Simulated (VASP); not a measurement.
The system is Mo.

```
Mo
1.0
    -1.56500    1.56500    1.56500
     1.56500   -1.56500    1.56500
     1.56500    1.56500   -1.56500
Mo
1
Direct
  0.00000 0.00000 0.00000
```

* Program: VASP 6.6.1
* Task: relaxation of cell and atoms
* Functional: PBE
* Potentials or basis: VASP PAW PBE potentials, recommended
* Cutoff: 230 eV
* k mesh: 18 × 18 × 18
* Occupations: methfessel-paxton, width 0.1 eV
* Spin: no spin polarisation

At the start: pressure -10.2 GPa; volume 15.33 Å³/atom.

Task: How do energy, volume and symmetry change on relaxing?

Result: After 4 steps the energy has fallen by 11.2 meV/atom and the volume is 14.98 Å³/atom (-2.3 %); space group Im-3m (No. 229).

The path:
| step | energy change (eV) | largest force (eV/Å) | pressure (GPa) | volume (Å³) |
| --- | --- | --- | --- | --- |
| 1 | 0.0000 | 0.0000 | -10.15 | 15.33 |
| 2 | 0.2955 | 0.0000 | 61.08 | 13.28 |
| 3 | -0.0111 | 0.0000 | -0.58 | 15.00 |
| 4 | -0.0112 | 0.0000 | -0.01 | 14.98 |

Final structure:
```
CELL_PARAMETERS angstrom
-1.55307 1.55307 1.55307
1.55307 -1.55307 1.55307
1.55307 1.55307 -1.55307
ATOMIC_POSITIONS crystal
Mo 0.00000 0.00000 0.00000
```

The PBE cell relaxation behind this took 7.7 s on one MPI rank of Intel Xeon 6975P-C (Granite Rapids). The command was `mpirun -np 1 vasp_std > vasp.out`. The host was shared, so the time is rough.

Follow-up:

There is a fault in the input of the VASP run above. ENCUT = 230 eV lies below the default cutoff (ENMAX) of the Mo_sv potential. An incomplete basis shows most in the stress, where it acts as a false pressure (Pulay stress), and so also in a relaxed cell. The usual choice for stresses is about 1.3 times the largest ENMAX.

So the calculation was run again with this line in the INCAR, and nothing else changed:

```
ENCUT = 320
```

|  | first run | second run |
| --- | --- | --- |
| relaxed volume per atom (Å³) | 14.98 | 15.76 |
| relaxed length of the first cell vector (Å) | 2.690 | 2.736 |

With the change the relaxed volume per atom grows by 0.78 Å³ (5.2 %). As far as this setting goes, the second run's values are the better ones. The other settings and the input cell are as before, and weren't tested.

Both runs used VASP 6.6.1, the later one in a build with local bug fixes that don't change this comparison. The second took 9.8 s on one core of an Intel Xeon 6975P-C, on a shared host.
